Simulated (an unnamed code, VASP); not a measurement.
# SnTe2 in two plane-wave programs, part 2 of 2

Wanted: the spread between two codes on one cell, functional and k mesh. The cell is taken from a series of runs on this material, whose earlier steps may have relaxed, scaled, displaced or heated it; both programs get it as it stands.

VASP 6.6.1 and the unnamed code.

So far: Starting point; VASP: zone-centre phonons, PBE.

### 3. The unnamed code: zone-centre phonons, PBE

Level of this step: the unnamed code beside VASP: Kohn-Sham DFT, plane waves, PBE (unnamed code).

The unnamed code runs on its PAW soft_1 files.

The same cell, functional, mesh and smearing now go to the unnamed code, which takes its cutoff from its data sets.

File input.yaml:

```yaml
crystal:
  lattice:
    - [3.9162479202, 0.0, 0.0]
    - [-1.9581239601, 3.2927865887, 0.0]
    - [0.0, 0.0, 32.41096548]
  atoms:
    - { symbol: Sn, position: [0.3299053931, 0.6598107861, 0.3085375537] }
    - { symbol: Te, position: [0.6683806368, 0.3367612736, 0.3739428566] }
    - { symbol: Te, position: [0.6683806368, 0.3367612736, 0.2431322508] }
  periodic: [true, true, false]
kpoints:
  mp_grid: { grid: [12, 12, 1] }
hamiltonian:
  xc: pbe
  pseudopotentials: { kind: paw, paw: { folder: soft_1 } }
scf:
  occupations: { method: methfessel_paxton, width: 0.2 }
output:
  eigenvalues: true
phonons:
  method: dfpt
```

The run is started by

```bash
dft run input.yaml --threads 4 --pin off --max-ram 16384MiB --backend cpu --events-out ev --progress --plain --runs-dir out
```

Numbers of over 12 decimals in the logs are rounded to 6 here.

The program printed:

```text
Warning: crystal.symmetry: narrowed to the stabiliser of the run's FFT grids — unitary ops 4 → 2. A phonons.method: dfpt run fills in the rows of the dynamical matrix that it does not solve by its symmetry operations, which is exact only for operations that map its FFT grids onto themselves: filled in by any other, the frequencies could depend on the order in which like atoms are typed, or, by more than the grids' own error, on where the crystal sits among the grids' points. Excluded: 2 operations. The run can therefore solve more perturbations, solve them on more k-points, or both, and cost more. [rest of the remark cut]
Engine: dft, aarch64-unknown-linux-gnu
Pseudopotentials: kind: paw
Pseudopotential: Sn, paw, valence charge 14, recommended cutoff 420 eV (normal), soft_1/Sn.paw
Pseudopotential: Te, paw, valence charge 16, recommended cutoff 420 eV (normal), soft_1/Te.paw
Functional definition: PBE
  parameter kappa = 0.804
  parameter beta = 0.066725
  exchange = pbe_x(kappa = kappa, mu = beta*pi^2/3)
  correlation = pbe_c(beta = beta)
Crystal: 3 atoms, lattice volume = 417.951 Å³
Basis set: ecut = 420 eV, 8221 PW (Γ), exchange–correlation on 54×54×450 points (8 copies of the dense FFT grid, shifted against one another)
Bands: 28, of which v1, the nominal top of the filled ones, is band 23 counted from 1 (22 counted from 0)
Symmetry: 4 space group operations
k-points: 43 of 144 (irreducible under 2 space group operations, time reversal used)
Non-local potential: Sn, projectors of the file, l = 0: 2, l = 1: 2, l = 2: 2, l = 3: 1
Non-local potential: Te, projectors of the file, l = 0: 2, l = 1: 2, l = 2: 2, l = 3: 1
PAW form: soft (Blöchl's): semilocal exchange-correlation on the pseudo side does not see the compensation charge
PAW one-centre angular grid: Sn, 590 points (default); XC on 64 Gauss nodes
PAW one-centre angular grid: Te, 590 points (default); XC on 64 Gauss nodes
Initial density: superposition of atomic densities (neutral atoms: chi_scale 0, normalization atom)
Initial wavefunctions: pseudopotential atomic-orbital guess
Functional: x = pbe(κ = 0.804, μ = 0.219515), c = pbe(β = 0.066725)
iter 1 solved again at ethr=4.85e-4 eV; its pass at ethr=3.10e-3 eV (dr2=2.23e-1 eV) is discarded
SCF iter   1: F=—  HF=-19984.113438 eV  |F-HF|=—  |Δ(HF+E_count)|=         —  Δρ=6.19e-3  dr2=2.27e-1  ethr=4.85e-4  ⟨swp⟩=2.0  Hψ=10126  notcnv=0
preconditioner: auto → LDOS  [metal: Δε(μ)=0.012 eV  Ē_g=8.013 eV  σ=0.200 eV  W_gap=0.05  n_scr=30 (ndim 8)  ℏωp=7.3 eV  f_vac=0.736  D(μ)=2.56/eV (n_scr^D=10)  β→1.0]
SCF iter   2: F=—  HF=-19984.062136 eV  |F-HF|=—  |Δ(HF+E_count)|=   5.13e-2  S|Δr|=    0.00e0  Δρ=2.16e-3  dr2=2.58e-2  ethr=4.85e-4  ⟨swp⟩=3.2  Hψ=2392  notcnv=0
SCF iter   3: F=—  HF=-19984.066866 eV  |F-HF|=—  |Δ(HF+E_count)|=   4.73e-3  S|Δr|=    0.00e0  Δρ=1.14e-3  dr2=1.10e-2  ethr=5.61e-5  ⟨swp⟩=2.6  Hψ=2519  notcnv=0
SCF iter   4: F=—  HF=-19984.063471 eV  |F-HF|=—  |Δ(HF+E_count)|=   3.39e-3  S|Δr|=    0.00e0  Δρ=1.97e-4  dr2=1.50e-4  ethr=2.39e-5  ⟨swp⟩=3.3  Hψ=2648  notcnv=0  defer=5
SCF iter   5: F=—  HF=-19984.063533 eV  |F-HF|=—  |Δ(HF+E_count)|=   6.11e-5  S|Δr|=    0.00e0  Δρ=3.74e-5  dr2=7.55e-6  ethr=3.27e-7  ⟨swp⟩=3.4  Hψ=2636  notcnv=0  defer=5
SCF iter   6: F=—  HF=-19984.063536 eV  |F-HF|=—  |Δ(HF+E_count)|=   3.90e-6  S|Δr|=    0.00e0  Δρ=1.10e-5  dr2=5.52e-7  ethr=1.64e-8  ⟨swp⟩=3.8  Hψ=2851  notcnv=0  defer=5
SCF iter   7: F=—  HF=-19984.063531 eV  |F-HF|=—  |Δ(HF+E_count)|=   5.53e-6  S|Δr|=    0.00e0  Δρ=2.37e-6  dr2=2.04e-8  ethr=1.20e-9  ⟨swp⟩=2.7  Hψ=1957  notcnv=0  defer=5
SCF iter   8: F=—  HF=-19984.063531 eV  |F-HF|=—  |Δ(HF+E_count)|=   1.26e-7  S|Δr|=    0.00e0  Δρ=5.65e-7  dr2=1.34e-9  ethr=4.43e-11  ⟨swp⟩=3.1  Hψ=2121  notcnv=0  defer=5
SCF iter   9: F=—  HF=-19984.063531 eV  |F-HF|=—  |Δ(HF+E_count)|=   5.56e-9  S|Δr|=    0.00e0  Δρ=1.98e-7  dr2=1.54e-10  ethr=2.92e-12  ⟨swp⟩=3.4  Hψ=2538  notcnv=0  defer=4
SCF iter  10: F=-19984.063531 eV  HF=-19984.063531 eV  |F-HF|=1.86e-10  |Δ(HF+E_count)|=   1.44e-9  S|Δr|=    0.00e0  Δρ=3.86e-8  dr2=6.26e-12  ethr=1.00e-12  ⟨swp⟩=14.9  Hψ=9862  notcnv=0
SCF 1 converged in 10 iterations: F = -19984.063531 eV  dr2 = 6.26e-12
  greatest PAW one-centre occupation: 0.998 electrons in one spin orbital (limit 2), on the Te atom at site 1 (counted from 0), in its partial waves of l = 2
DFPT response loops at Γ: preconditioner auto → none (partly filled bands, converged f_vac=0.740); β = 0.50; Broyden in place of MSR1
SCF converged after 10 iterations
Stability not checked: this state was not tested for a lower state beside it, because cold or Methfessel-Paxton smearing, or corrected tetrahedra, fill the levels in a way that the test cannot read (fill_not_monotonic; see scf.lower_state_search)
Free energy (F): -19984.063531 eV
Harris-Foulkes:  -19984.063531 eV  (|F-HF|=1.86e-10)
Internal energy: -19984.064183 eV  (E = F + TS)
E sigma→0 (E₀):  -19984.063694 eV
Entropy (-TS):   0.000652 eV (0.217 meV/atom)
Fermi energy:    -5.177188 eV
--- Per-component energies (eV) ---
  E_band       = -1251.586216
  E_kinetic    = 508.679915
  E_local      = -93169.530308  (includes V_loc(G=0)·N_el)
  E_nonlocal   = 275.095321
  E_hartree    = 46263.241845
  E_xc         = -369.200553
  E_vxc        = -281.730024  (∫ρ·V_xc dr)
  E_paw        = -13709.051257  (= ΣΔE_a)
  E_vpaw       = -1110.585457  (= ΣTr[D̂ρ^β])
  E_aug_tail   = 0.000467  (compensation charges beyond the density's cutoff)
  E_ewald      = 40216.700386
  E_smearing   = 0.000652  (= −TS)
  E_closure    = 0.000000  (closes the sum)
  Σ components = -19984.063531   (vs F -19984.063531, Δ=0.00e0)
--- Band table (eV; the first three rows and the last of 43) ---
  k-point 0: bands = [... 19 lower, -4.7574, -4.5199, -4.4728, -4.2079, -4.0350, -1.2071 (-1.2071°), -1.1993 (-1.1994°), -1.0369, ... 1 higher]
  k-point 1: bands = [... 19 lower, -5.4082, -4.9384, -4.5918, -4.3138, -4.0342, -1.4947 (-1.4947°), -1.1070 (-1.1070°), -0.9232, ... 1 higher]
  k-point 2: bands = [... 19 lower, -6.5679, -5.6726, -5.3540, -4.5787, -4.0195, -2.2095, -0.9891 (-0.9891°), -0.6200, ... 1 higher]
  k-point 42: bands = [... 19 lower, -8.2300, -8.1171, -6.7550, -5.9448, -5.1740, -3.2790, -1.1254, -1.0084, ... 1 higher]
  ° read free of the cell's end (the report's vacuum.weakly_bound_levels)
--- Phonons (Γ-DFPT): 9 representative perturbations + reference, on 43 of 144 k-points (Σ response iterations 35) ---
  ASR residual: 2.449e-4 → 0.000e0 eV/Å²; symmetrization residual: 5.235e-5 eV/Å²
  The last average, over the group as it would stand without the narrowing to the FFT grids, took up to 7.030e-6 eV/Å² of the zone centre's force constants
  ASR residual per site (eV/Å²): 2.45e-4 2.40e-5 2.83e-5
  Γ frequencies (cm⁻¹): 0.00 0.00 0.00 49.41 51.43 82.08 83.30 88.31 95.44
  non-analytic LO–TO correction: not included (Born effective charges unavailable; polar crystals: no LO–TO splitting at Γ)
```

It took 2.6 min on 4 threads of Arm Neoverse V1, shared host; peak memory 1.9 GiB.

The column dr2 measures how far the density is from self-consistency, as an energy; F and HF (Harris–Foulkes) agree once it is small.

### 4. Differences

Known differences besides the potentials themselves: the unnamed code cuts the interaction across the vacuum, VASP repeats the sheet with a dipole correction (LDIPOL); the data sets hold 46 valence electrons in the unnamed code (on its PAW soft_1 files) and 26 in VASP; the cutoff is 420 eV in the unnamed code and 500 eV in VASP. Total energies have different zeros and are not compared.

Compared:

```
                              quantity  unnamed  VASP  difference
frequency 1 of the sorted lists (cm⁻¹)     0.0  -63.8       +63.8
```

That frequency is where the two lists differ most. Here are all the zone-centre modes by rising frequency (cm⁻¹; imaginary ones negative). Three are rigid translations and should lie at zero:

```
program                                                  modes
 unnamed     0.0, 0.0, 0.0, 49.4, 51.4, 82.1, 83.3, 88.3, 95.4
   VASP  -63.8, -0.1, -0.1, 49.5, 52.2, 82.1, 83.3, 88.3, 89.3
```

Not compared: the zone-centre modes one by one (VASP has an acoustic mode far from zero). Where the cell holds vacuum, a pressure given here is an average over it and none of the material.

### 5. What came out

- difference in frequency 1 of the sorted lists (zone-centre phonons, PBE): 64 cm⁻¹

**Reading.** The difference in frequency 1 of the sorted lists is 64 cm⁻¹ (zone-centre phonons, PBE). The data sets hold unlike numbers of valence electrons (46 in the unnamed code and 26 in VASP), so part of the differences may come from the potentials. What causes the difference of the zone-centre phonons, PBE pair stays open here. Such differences can come from data sets, numerical settings and the points named under the comparisons, not from the functional's error against experiment.

### A fault in the set-up: the dipole correction in a response run

This part doesn't show the input or log of the run discussed here.

The input of VASP's phonon run of SnTe2 at PBE combines linear response (IBRION = 8) with the dipole correction (LDIPOL). VASP doesn't warn of that, but in this version the combination can spoil the modes that move atoms along the normal. The modes show it: a free slab can be moved in any direction at no cost, so three of them must be zero, yet only two lie within 10 cm⁻¹ of zero.

The rerun leaves the dipole correction out. Changes to INCAR:

```diff
-LDIPOL = .TRUE.
-IDIPOL = 3
-DIPOL = 0.5 0.5 0.309
-LVHAR = .TRUE.
-KPAR = 2
+KPAR = 16
```

KPAR shares the k points among the ranks. The runs side by side:

| run | LDIPOL |
| --- | --- |
| first run | on |
| rerun | off |
| finite displacements | on |

The modes in cm⁻¹, with imaginary ones negative and each column sorted, so that a row need not be the same vibration throughout:

| no. | first run | rerun | finite displacements | unnamed code, unchanged |
| --- | --- | --- | --- | --- |
| 1 | -63.8 | -0.3 | -0.2 | 0.0 |
| 2 | -0.1 | -0.1 | -0.1 | 0.0 |
| 3 | -0.1 | -0.1 | -0.1 | 0.0 |
| 4 | 49.5 | 49.6 | 49.4 | 49.4 |
| 5 | 52.2 | 52.2 | 51.4 | 51.4 |
| 6 | 82.1 | 82.1 | 82.1 | 82.1 |
| 7 | 83.3 | 83.3 | 83.3 | 83.3 |
| 8 | 88.3 | 88.3 | 88.4 | 88.3 |
| 9 | 89.3 | 96.5 | 96.2 | 95.4 |

Finite displacements (IBRION = 6) are an independent check, and do work with the dipole correction. Row by row, the rerun and that check differ by at most 0.9 cm⁻¹. Differences are taken before rounding. The first run was on 2 MPI ranks of AMD EPYC 7R43 (Zen 3), shared host. The new runs used another build of VASP 6.6.1, on 16 MPI ranks of AMD EPYC (Zen 3) in a virtual machine, shared host.

Row by row, the first run and the rerun differ most at no. 1 (-63.8 against -0.3 cm⁻¹) and no. 9 (89.3 against 96.5 cm⁻¹). Row by row, the rerun and the unnamed code differ by at most 1.1 cm⁻¹. The new values replace the first ones. The other numbers above are still those of the first settings.

[Lines on the potential files, build, host, timing and source positions are cut from VASP's logs without a mark.]

[Logs are printed without paths, hosts, clocks, repeated set-up lines and the standing remarks that a program may print on its own settings, such as how far it seeks lower states.]

[Hosts, paths, dates, database ids (printed as entryN), source tags and the programs' standing remarks are cut or masked in the printed files.]

[VASP runs that did not converge can be left out without a line of their own.]
